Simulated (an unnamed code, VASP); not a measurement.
# PtSe2 in two plane-wave programs, part 2 of 2

Aim: how closely do two programs agree when they are given the same cell, functional and k mesh? The cell is taken from a series of runs on this material, whose earlier steps may have relaxed, scaled, displaced or heated it; both programs get it as it stands.

VASP 6.6.1 and the unnamed code.

So far: The structure; the unnamed code: zone-centre phonons, PBE.

### Step 3. VASP: zone-centre phonons, PBE

Level of this step: PBE; plane waves and PAW (Pt, Se) (VASP).

The same cell, functional, mesh and smearing now go to VASP, with its own data sets.

Lines of VASP's logs that name or quote its potential files are left out.

The input, INCAR:

```
SYSTEM = PtSe2
PREC = Accurate
ENCUT = 500
EDIFF = 1E-08
NELM = 120
ISMEAR = 1
SIGMA = 0.2
LREAL = .FALSE.
ALGO = Normal
GGA = PE
NBANDS = 17
LASPH = .TRUE.
LORBIT = 11
LWAVE = .FALSE.
LCHARG = .FALSE.
ISIF = 2
LDIPOL = .TRUE.
IDIPOL = 3
DIPOL = 0.5 0.5 0.328
LVHAR = .TRUE.
IBRION = 8
GGA_COMPAT = .FALSE.
NELMDL = -8
KPAR = 2
```

The input, POSCAR:

```
PtSe2
1.0
    3.6356522759      0.0000000000      0.0000000000
   -1.8178261380      3.0855958857      0.0000000000
    0.0000000000      0.0000000000     30.4600000000
Pt Se
1 2
Direct
    0.3301299384      0.6602598768      0.3282994091
    0.6682683641      0.3365367282      0.3773639533
    0.6682683641      0.3365367282      0.2792348648
```

The input, KPOINTS:

```
Automatic mesh
0
Gamma
15 15 1
0 0 0
```

PAW data sets: Pt and Se (PBE family, release 64).

On the command line:

```bash
mpirun -np 2 vasp_std
```

Numbers of over 12 decimals in the logs are rounded to 6 here.

Output:

```text
[banner, memory and clock lines left out]
running    2 mpi-ranks, on    1 nodes
 distrk:  each k-point on    1 cores,    2 groups
 distr:  one band on    1 cores,    1 groups

 POSCAR found type information on POSCAR PtSe
 POSCAR found :  2 types and       3 ions
 LDA part: xc-table for (Slater+PW92), standard interpolation
 POSCAR, INCAR and KPOINTS ok, starting setup
 FFT: planning ... GRIDC
 FFT: planning ... GRID_SOFT
 FFT: planning ... GRID
 WAVECAR not read
 entering main loop
       N       E                     dE             d eps       ncg     rms          rms(c)
DAV:   1     0.171915023234E+03    0.17192E+03   -0.66973E+03  2176   0.879E+02
DAV:   2     0.608057273004E+01   -0.16583E+03   -0.15812E+03  3559   0.156E+02
DAV:   3    -0.131606920940E+02   -0.19241E+02   -0.19050E+02  2702   0.676E+01
DAV:   4    -0.135070984577E+02   -0.34641E+00   -0.34485E+00  2924   0.106E+01
DAV:   5    -0.135124997491E+02   -0.54013E-02   -0.54001E-02  3059   0.129E+00
DAV:   6    -0.135126425763E+02   -0.14283E-03   -0.14283E-03  2990   0.190E-01
DAV:   7    -0.135126481009E+02   -0.55246E-05   -0.55244E-05  3289   0.310E-02
DAV:   8    -0.135126481785E+02   -0.77562E-07   -0.77515E-07  3029   0.285E-03    0.128E+01
DAV:   9    -0.131515722894E+02    0.36108E+00   -0.43843E+00  2899   0.163E+01    0.836E+00
DAV:  10    -0.130562065571E+02    0.95366E-01   -0.19501E+00  2672   0.130E+01    0.353E+00
DAV:  11    -0.129277185814E+02    0.12849E+00   -0.36652E-01  2628   0.524E+00    0.405E-01
DAV:  12    -0.129278591406E+02   -0.14056E-03   -0.27572E-02  2848   0.113E+00    0.207E-01
DAV:  13    -0.129277744922E+02    0.84648E-04   -0.95500E-04  2880   0.220E-01    0.117E-01
DAV:  14    -0.129277412087E+02    0.33284E-04   -0.11716E-04  2869   0.725E-02    0.443E-02
[...]
DAV:  22    -0.129278180503E+02   -0.18716E-05   -0.50928E-08  2392   0.113E-03    0.209E-04
DAV:  23    -0.129278192602E+02   -0.12099E-05   -0.24820E-08  2257   0.349E-04    0.210E-04
DAV:  24    -0.129278198834E+02   -0.62315E-06   -0.18167E-08  2172   0.244E-04    0.123E-04
DAV:  25    -0.129278200454E+02   -0.16204E-06   -0.72576E-10  2315   0.181E-04    0.604E-05
DAV:  26    -0.129278202405E+02   -0.19507E-06   -0.15607E-09  2240   0.110E-04    0.311E-05
DAV:  27    -0.129278202790E+02   -0.38484E-07    0.64224E-10  2281   0.457E-05    0.249E-05
DAV:  28    -0.129278203302E+02   -0.51194E-07    0.52968E-10  2209   0.586E-05    0.313E-05
DAV:  29    -0.129278203364E+02   -0.62389E-08    0.80682E-10  1935   0.179E-05
   1 F= -.12927820E+02 E0= -.12929064E+02  d E =0.373074E-02
 Linear response reoptimize wavefunctions to high precision
DAV:   1    -0.129278203410E+02   -0.45889E-08    0.79039E-10  1941   0.221E-05
DAV:   2    -0.129278203410E+02    0.14552E-10    0.82349E-10  2186   0.426E-06
 Linear response DOF=           6
 Linear response progress:
  Degree of freedom:   1/  6
       N       E                     dE             d eps       ncg     rms          rms(c)
RMM:   1    -0.257156018259E+00   -0.25716E+00   -0.27860E-01  6910   0.326E+00
RMM:   2    -0.251465387766E+00    0.56906E-02   -0.72301E-03  5947   0.488E-01    0.182E-01
RMM:   3    -0.251512614139E+00   -0.47226E-04   -0.36125E-04  5874   0.111E-01    0.111E-01
[... 4 lines left out ...]
RMM:   8    -0.252092837498E+00    0.69160E-05    0.14241E-07  6509   0.129E-03    0.333E-04
RMM:   9    -0.252090606278E+00    0.22312E-05    0.15567E-07  6787   0.568E-04    0.948E-05
RMM:  10    -0.252089908154E+00    0.69812E-06    0.28502E-07  6721   0.208E-04    0.230E-05
RMM:  11    -0.252090122374E+00   -0.21422E-06    0.32551E-08  7091   0.719E-05    0.135E-05
RMM:  12    -0.252090327282E+00   -0.20491E-06    0.21704E-08  6837   0.449E-05    0.196E-06
RMM:  13    -0.252090362914E+00   -0.35632E-07    0.59927E-09  7108   0.262E-05    0.109E-06
RMM:  14    -0.252090353054E+00    0.98608E-08    0.78461E-09  6198   0.231E-05    0.396E-07
 first order change of Fermi-energy   0.18792E-02
 force on displaced ion       1 direction 1 :  -4.197  -0.083   0.000
 Linear response progress:
  Degree of freedom:   2/  6
       N       E                     dE             d eps       ncg     rms          rms(c)
RMM:   1    -0.256399102341E+00   -0.25640E+00   -0.27695E-01  3935   0.326E+00
RMM:   2    -0.251306004175E+00    0.50931E-02   -0.71578E-03  3374   0.485E-01    0.182E-01
RMM:   3    -0.251326634098E+00   -0.20630E-04   -0.37777E-04  3330   0.115E-01    0.110E-01
RMM:   4    -0.251943583939E+00   -0.61695E-03   -0.55370E-04  3623   0.129E-01    0.230E-02
RMM:   5    -0.251916899794E+00    0.26684E-04   -0.31593E-05  3548   0.350E-02    0.974E-03
RMM:   6    -0.251910707108E+00    0.61927E-05   -0.72127E-06  3710   0.148E-02    0.371E-03
RMM:   7    -0.251907948546E+00    0.27586E-05   -0.69497E-07  3720   0.537E-03    0.970E-04
RMM:   8    -0.251895668687E+00    0.12280E-04   -0.19113E-07  3812   0.227E-03    0.546E-04
RMM:   9    -0.251890561900E+00    0.51068E-05   -0.19817E-08  3764   0.839E-04    0.130E-04
[...]
RMM:   6    -0.276875498902E+00   -0.15811E-03   -0.40020E-05  3854   0.293E-02    0.221E-02
RMM:   7    -0.276989996010E+00   -0.11450E-03   -0.10982E-05  3888   0.177E-02    0.465E-03
RMM:   8    -0.277004749658E+00   -0.14754E-04   -0.12336E-06  3838   0.419E-03    0.312E-03
[... 10 lines left out ...]
RMM:  19    -0.277094536416E+00    0.34502E-06   -0.40152E-07  4027   0.616E-05    0.485E-06
RMM:  20    -0.277094483592E+00    0.52824E-07   -0.19014E-07  3994   0.376E-05    0.114E-06
RMM:  21    -0.277094493000E+00   -0.94079E-08   -0.14237E-08  3661   0.273E-05    0.966E-07
 first order change of Fermi-energy   0.31259E+00
 force on displaced ion       1 direction 3 :   0.000  -0.000  -4.565
 Linear response progress:
  Degree of freedom:   4/  6
       N       E                     dE             d eps       ncg     rms          rms(c)
RMM:   1    -0.740991165648E-01   -0.74099E-01    0.51925E-02  9291   0.149E+00
RMM:   2    -0.733132469452E-01    0.78587E-03   -0.21319E-03  5924   0.237E-01    0.950E-02
RMM:   3    -0.732714917829E-01    0.41755E-04   -0.96834E-05  6277   0.534E-02    0.546E-02
RMM:   4    -0.732951847785E-01   -0.23693E-04   -0.35458E-05  6775   0.351E-02    0.923E-03
RMM:   5    -0.733025640920E-01   -0.73793E-05   -0.41622E-06  6877   0.100E-02    0.642E-03
RMM:   6    -0.733043537669E-01   -0.17897E-05   -0.15197E-06  6832   0.545E-03    0.128E-03
RMM:   7    -0.733036342432E-01    0.71952E-06   -0.18134E-07  6919   0.170E-03    0.425E-04
RMM:   8    -0.733032321670E-01    0.40208E-06   -0.96944E-08  6932   0.589E-04    0.128E-04
RMM:   9    -0.733031951305E-01    0.37036E-07   -0.12182E-07  7017   0.178E-04    0.530E-05
RMM:  10    -0.733032142419E-01   -0.19111E-07    0.15715E-08  6999   0.710E-05    0.260E-05
RMM:  11    -0.733032518767E-01   -0.37635E-07   -0.23163E-08  6896   0.547E-05    0.488E-06
RMM:  12    -0.733032604200E-01   -0.85434E-08   -0.10568E-08  7216   0.228E-05    0.269E-06
 first order change of Fermi-energy  -0.10457E-02
 force on displaced ion       2 direction 1 :  -2.663  -0.020  -0.025
 Linear response progress:
  Degree of freedom:   5/  6
       N       E                     dE             d eps       ncg     rms          rms(c)
RMM:   1    -0.736100434958E-01   -0.73610E-01    0.48187E-02  5172   0.148E+00
RMM:   2    -0.727785214256E-01    0.83152E-03   -0.20922E-03  3344   0.233E-01    0.906E-02
RMM:   3    -0.727303871080E-01    0.48134E-04   -0.99259E-05  3648   0.525E-02    0.523E-02
RMM:   4    -0.727503314301E-01   -0.19944E-04   -0.48771E-05  3880   0.360E-02    0.184E-02
RMM:   5    -0.727385721973E-01    0.11759E-04   -0.19920E-05  3874   0.158E-02    0.584E-03
RMM:   6    -0.727448523549E-01   -0.62802E-05   -0.22542E-06  3844   0.547E-03    0.144E-03
RMM:   7    -0.727444609672E-01    0.39139E-06    0.13701E-07  3918   0.193E-03    0.652E-04
RMM:   8    -0.727440677215E-01    0.39325E-06    0.45150E-08  3889   0.754E-04    0.326E-04
RMM:   9    -0.727434598916E-01    0.60783E-06   -0.28279E-08  3887   0.432E-04    0.694E-05
RMM:  10    -0.727434627646E-01   -0.28730E-08   -0.33008E-09  3946   0.111E-04    0.358E-05
 first order change of Fermi-energy  -0.42993E-01
 force on displaced ion       2 direction 2 :   0.000  -2.721   0.064
 Linear response progress:
  Degree of freedom:   6/  6
       N       E                     dE             d eps       ncg     rms          rms(c)
RMM:   1    -0.119070201671E+00   -0.11907E+00    0.10782E-01  5972   0.164E+00
RMM:   2    -0.115018783070E+00    0.40514E-02   -0.45419E-03  3789   0.451E-01    0.328E-01
RMM:   3    -0.118725804614E+00   -0.37070E-02   -0.26211E-02  4053   0.550E-01    0.436E-01
RMM:   4    -0.108981119264E+00    0.97447E-02   -0.60317E-03  3901   0.295E-01    0.111E-01
RMM:   5    -0.108921378660E+00    0.59741E-04   -0.37271E-04  3831   0.855E-02    0.216E-02
RMM:   6    -0.109050380915E+00   -0.12900E-03   -0.89756E-06  3877   0.151E-02    0.944E-03
RMM:   7    -0.109147773287E+00   -0.97392E-04   -0.35526E-06  3852   0.965E-03    0.428E-03
RMM:   8    -0.109181043688E+00   -0.33270E-04   -0.85335E-07  3903   0.446E-03    0.207E-03
RMM:   9    -0.109215961921E+00   -0.34918E-04   -0.70010E-07  3852   0.261E-03    0.129E-03
RMM:  10    -0.109269148176E+00   -0.53186E-04   -0.18527E-06  3830   0.375E-03    0.646E-04
RMM:  11    -0.109294962437E+00   -0.25814E-04   -0.66100E-07  3820   0.200E-03    0.321E-04
RMM:  12    -0.109298509997E+00   -0.35476E-05   -0.81785E-07  4009   0.560E-04    0.199E-04
RMM:  13    -0.109303214455E+00   -0.47045E-05   -0.11084E-06  4062   0.103E-03    0.961E-05
RMM:  14    -0.109303022269E+00    0.19219E-06   -0.44592E-07  4120   0.363E-04    0.606E-05
[...]
RMM:  18    -0.109300043816E+00    0.52604E-06   -0.16488E-07  4074   0.695E-05    0.671E-06
RMM:  19    -0.109299854869E+00    0.18895E-06   -0.11610E-07  4030   0.474E-05    0.267E-06
RMM:  20    -0.109299826992E+00    0.27876E-07   -0.46970E-08  3826   0.356E-05    0.125E-06
RMM:  21    -0.109299862363E+00   -0.35371E-07   -0.30660E-08  3671   0.288E-05    0.101E-06
RMM:  22    -0.109299914538E+00   -0.52175E-07   -0.20361E-09  3644   0.267E-05    0.756E-07
RMM:  23    -0.109299972489E+00   -0.57951E-07   -0.12522E-09  3585   0.257E-05    0.470E-07
RMM:  25    -0.109300025613E+00   -0.17934E-07    0.11763E-09  3346   0.251E-05    0.119E-07
RMM:  26    -0.109300027236E+00   -0.16228E-08    0.82334E-09  3200   0.250E-05    0.350E-08
 first order change of Fermi-energy  -0.58122E+00
 force on displaced ion       2 direction 3 :  -0.000   0.079  -7.483
 Linear response finished
```

From OUTCAR (step 3):

```text
ion  position               nearest neighbor table
   1  0.330  0.660  0.328-   2 2.56   2 2.56   3 2.56   3 2.56   2 2.57   3 2.57
   2  0.668  0.337  0.377-   1 2.56   1 2.56   1 2.57
   3  0.668  0.337  0.279-   1 2.56   1 2.56   1 2.57

  LATTYP: Found a base centered orthorhombic cell.
 ALAT       =     3.6356522759
 B/A-ratio  =     1.6974097914
 C/A-ratio  =     8.3781389661

 Subroutine GETGRP returns: Found  4 space group operations
 (whereof  2 operations were pure point group operations)

The static configuration has the point symmetry C_1h.
 The point group associated with its full space group is C_2v.

 Found     64 irreducible k-points:

   k-points           NKPTS =     64   k-points in BZ     NKDIM =     64   number of bands    NBANDS=     17

   dimension x,y,z NGX =    28 NGY =   28 NGZ =  224
   dimension x,y,z NGXF=    56 NGYF=   56 NGZF=  448

   ENCUT  =  500.0 eV  36.75 Ry    6.06 a.u.   6.63  6.53 55.54*2*pi/ulx,y,z

   NELECT =      22.0000    total number of electrons

 k-points in reciprocal lattice and weights: Automatic mesh
   0.00000000  0.00000000  0.00000000       0.004
   0.06666667 -0.00000000  0.00000000       0.018
   0.13333333  0.00000000  0.00000000       0.018
   0.20000000  0.00000000  0.00000000       0.018
   0.26666667  0.00000000  0.00000000       0.018
   0.33333333  0.00000000  0.00000000       0.018
   0.40000000 -0.00000000  0.00000000       0.018
   0.46666667 -0.00000000  0.00000000       0.018
   0.00000000  0.06666667  0.00000000       0.009
[...]
0.00000000  0.46666667  0.00000000       0.009
   0.06666667  0.46666667  0.00000000       0.009

 dipolmoment           0.000000      0.000000      0.000000 electrons x Angstroem

 average (electrostatic) potential at core
       1 -77.3402       2 -62.0597       3 -62.0597

  Total        0.2346701      0.5923994     -0.0102560     -0.0000000      0.0000000      0.0000000
  in kB        1.1003150      2.7776268     -0.0480883     -0.0000000      0.0000000      0.0000000
  external PRESSURE =       1.2766178 kB  Pullay stress =       0.0000000 kB

  energy-cutoff  :      500.00
  volume of cell :      341.70
      direct lattice vectors                 reciprocal lattice vectors
     3.635652276  0.000000000  0.000000000     0.275053807  0.162043255  0.000000000
    -1.817826138  3.085595886  0.000000000     0.000000000  0.324086509  0.000000000
     0.000000000  0.000000000 30.460000000     0.000000000  0.000000000  0.032829941

 POSITION                                       TOTAL-FORCE (eV/Angst)
 -----------------------------------------------------------------------------------
     -0.00000      2.03730     10.00000        -0.000000      0.001469      0.000000
      1.81783      1.03842     11.49451         0.000000     -0.000734      0.000857
      1.81783      1.03842      8.50549         0.000000     -0.000734     -0.000857
 -----------------------------------------------------------------------------------
    total drift:                                0.000000      0.000114     -0.000001

 Eigenvectors and eigenvalues of the dynamical matrix
 ----------------------------------------------------

   1 f  =    5.832045 THz    36.643819 2PiTHz  194.536078 cm-1    24.119389 meV
             X         Y         Z           dx          dy          dz
     -0.000000  2.037295 10.000000    -0.000000    0.021985   -0.000000
      1.817826  1.038416 11.494506     0.000000   -0.017230   -0.706726
      1.817826  1.038416  8.505494     0.000000   -0.017230    0.706726

   2 f  =    4.310818 THz    27.085671 2PiTHz  143.793427 cm-1    17.828105 meV
             X         Y         Z           dx          dy          dz
     -0.000000  2.037295 10.000000    -0.000000    0.000000    0.563328
      1.817826  1.038416 11.494506    -0.000000    0.111250   -0.573545
      1.817826  1.038416  8.505494     0.000000   -0.111250   -0.573545

   3 f  =    3.566854 THz    22.411203 2PiTHz  118.977435 cm-1    14.751315 meV
             X         Y         Z           dx          dy          dz
     -0.000000  2.037295 10.000000    -0.000000    0.668525   -0.000000
      1.817826  1.038416 11.494506     0.000000   -0.525356    0.023207
      1.817826  1.038416  8.505494     0.000000   -0.525356   -0.023207

   4 f  =    3.427831 THz    21.537697 2PiTHz  114.340135 cm-1    14.176364 meV
             X         Y         Z           dx          dy          dz
     -0.000000  2.037295 10.000000     0.668969    0.000000    0.000000
      1.817826  1.038416 11.494506    -0.525586   -0.000000    0.000000
      1.817826  1.038416  8.505494    -0.525586   -0.000000   -0.000000

   5 f  =    3.160977 THz    19.861005 2PiTHz  105.438847 cm-1    13.072745 meV
             X         Y         Z           dx          dy          dz
     -0.000000  2.037295 10.000000     0.000000   -0.000000    0.000000
      1.817826  1.038416 11.494506     0.707107   -0.000000   -0.000000
      1.817826  1.038416  8.505494    -0.707107    0.000000   -0.000000

   6 f  =    3.096668 THz    19.456942 2PiTHz  103.293740 cm-1    12.806786 meV
             X         Y         Z           dx          dy          dz
     -0.000000  2.037295 10.000000    -0.000000    0.000000   -0.062301
      1.817826  1.038416 11.494506     0.000000    0.697912    0.104778
      1.817826  1.038416  8.505494    -0.000000   -0.697912    0.104778

   7 f/i=    0.000305 THz     0.001917 2PiTHz    0.010177 cm-1     0.001262 meV
             X         Y         Z           dx          dy          dz
     -0.000000  2.037295 10.000000    -0.000000   -0.743364   -0.000000
      1.817826  1.038416 11.494506    -0.000000   -0.472974   -0.000031
      1.817826  1.038416  8.505494    -0.000000   -0.472974    0.000031

   8 f/i=    0.000532 THz     0.003342 2PiTHz    0.017744 cm-1     0.002200 meV
             X         Y         Z           dx          dy          dz
     -0.000000  2.037295 10.000000     0.743290   -0.000000   -0.000000
      1.817826  1.038416 11.494506     0.473033   -0.000000   -0.000000
      1.817826  1.038416  8.505494     0.473033   -0.000000    0.000000

   9 f/i=    0.563044 THz     3.537710 2PiTHz   18.781128 cm-1     2.328562 meV
             X         Y         Z           dx          dy          dz
     -0.000000  2.037295 10.000000     0.000000   -0.000000    0.823881
      1.817826  1.038416 11.494506     0.000000   -0.023292    0.400084
      1.817826  1.038416  8.505494    -0.000000    0.023292    0.400084

 ELASTIC MODULI CONTR FROM IONIC RELAXATION (kBar)
 Direction    XX          YY          ZZ          XY          YZ          ZX
 --------------------------------------------------------------------------------
 XX        -184.9992    -95.7110   -186.0029      0.0000      0.0000      0.0000
 YY         -95.7110   -152.9342   -174.7710      0.0000     -0.0000      0.0000
 ZZ        -186.0029   -174.7710   -246.6602      0.0000     -0.0000      0.0000
 XY           0.0000      0.0000      0.0000    -48.8635     -0.0000      0.0000
 YZ          -0.0000     -0.0000     -0.0000     -0.0000    -60.8750      0.0000
 ZX           0.0000      0.0000      0.0000     -0.0000      0.0000    -64.8509
 --------------------------------------------------------------------------------

 vacuum level on the upper side and lower side of the slab         1.977         1.977
```

Energies printed during the response cycles are not total energies of the cell.

### Step 4. Differences

Known differences besides the potentials themselves: the unnamed code cuts the interaction across the vacuum, VASP repeats the sheet with a dipole correction (LDIPOL); the data sets hold 50 valence electrons in the unnamed code (on its PAW soft_1 files) and 22 in VASP; the cutoff is 420 eV in the unnamed code and 500 eV in VASP. Total energies have different zeros and are not compared.

Compared:

```csv
quantity,unnamed code,VASP,difference
frequency 1 of the sorted lists (cm⁻¹),0.0,-18.8,+18.8
```

That frequency is where the two lists differ most. Here are all the zone-centre modes by rising frequency (cm⁻¹; imaginary ones negative). Three are rigid translations and should lie at zero:

```csv
program,modes
unnamed code,"0.0, 0.0, 0.0, 101.9, 103.7, 112.8, 117.8, 134.0, 193.4"
VASP,"-18.8, 0.0, 0.0, 103.3, 105.4, 114.3, 119.0, 143.8, 194.5"
```

Not compared: the zone-centre modes one by one (VASP has an acoustic mode far from zero). Where the cell holds vacuum, a pressure given here is an average over it and none of the material.

### Step 5. Results

```
difference in frequency 1 of the sorted lists (zone-centre phonons, PBE) : 19 cm⁻¹
```

What this shows: The difference in frequency 1 of the sorted lists is 19 cm⁻¹ (zone-centre phonons, PBE). The data sets hold unlike numbers of valence electrons (50 in the unnamed code and 22 in VASP), so part of the differences may come from the potentials. What causes the difference of the zone-centre phonons, PBE pair stays open here. How closely two codes agree says nothing of how well the functional describes the real material.

### Rerun: the dipole correction in a response run

The input of VASP's phonon run in step 3 combines linear response (IBRION = 8) with the dipole correction (LDIPOL). VASP doesn't warn of that, but in this version the combination can spoil the modes that move atoms along the normal. The modes show it: a free slab can be moved in any direction at no cost, so three of them must be zero, yet only two lie within 10 cm⁻¹ of zero.

The rerun leaves the dipole correction out. Changes to INCAR:

```diff
-LDIPOL = .TRUE.
-IDIPOL = 3
-DIPOL = 0.5 0.5 0.328
-LVHAR = .TRUE.
-KPAR = 2
+KPAR = 8
```

KPAR shares the k points among the ranks. The runs of the test:

| run | LDIPOL |
| --- | --- |
| first run | on |
| rerun | off |
| finite displacements | on |

The modes in cm⁻¹, with imaginary ones negative and each column sorted, so that a row need not be the same vibration throughout:

| no. | first run | rerun | finite displacements | unnamed code, unchanged |
| --- | --- | --- | --- | --- |
| 1 | -18.8 | -0.1 | -0.2 | 0.0 |
| 2 | 0.0 | 0.0 | 0.0 | 0.0 |
| 3 | 0.0 | 0.0 | 0.0 | 0.0 |
| 4 | 103.3 | 102.9 | 102.7 | 101.9 |
| 5 | 105.4 | 105.4 | 104.5 | 103.7 |
| 6 | 114.3 | 114.3 | 114.4 | 112.8 |
| 7 | 119.0 | 119.0 | 118.9 | 117.8 |
| 8 | 143.8 | 139.0 | 134.4 | 134.0 |
| 9 | 194.5 | 194.1 | 194.1 | 193.4 |

Finite displacements (IBRION = 6) are an independent check, and do work with the dipole correction. Row by row, the rerun and that check differ by at most 4.7 cm⁻¹. Differences are taken before rounding. The first run was on 2 MPI ranks of Intel Xeon 6975P-C (Granite Rapids), shared host. The new runs used another build of VASP 6.6.1, on 8 MPI ranks of AMD EPYC (Zen 3) in a virtual machine, shared host.

Row by row, the first run and the rerun differ most at no. 1 (-18.8 against -0.1 cm⁻¹). Row by row, the rerun and the unnamed code differ most at no. 8 (139.0 against 134.0 cm⁻¹). The new values replace the first ones. The other numbers above are still those of the first settings.

[Lines on the potential files, build, host, timing and source positions are cut from VASP's logs without a mark.]

[Logs are printed without paths, hosts, clocks, repeated set-up lines and the standing remarks that a program may print on its own settings, such as how far it seeks lower states.]

[Hosts, paths, dates, database ids (printed as entryN), source tags and the programs' standing remarks are cut or masked in the printed files.]

[VASP runs that did not converge can be left out without a line of their own.]
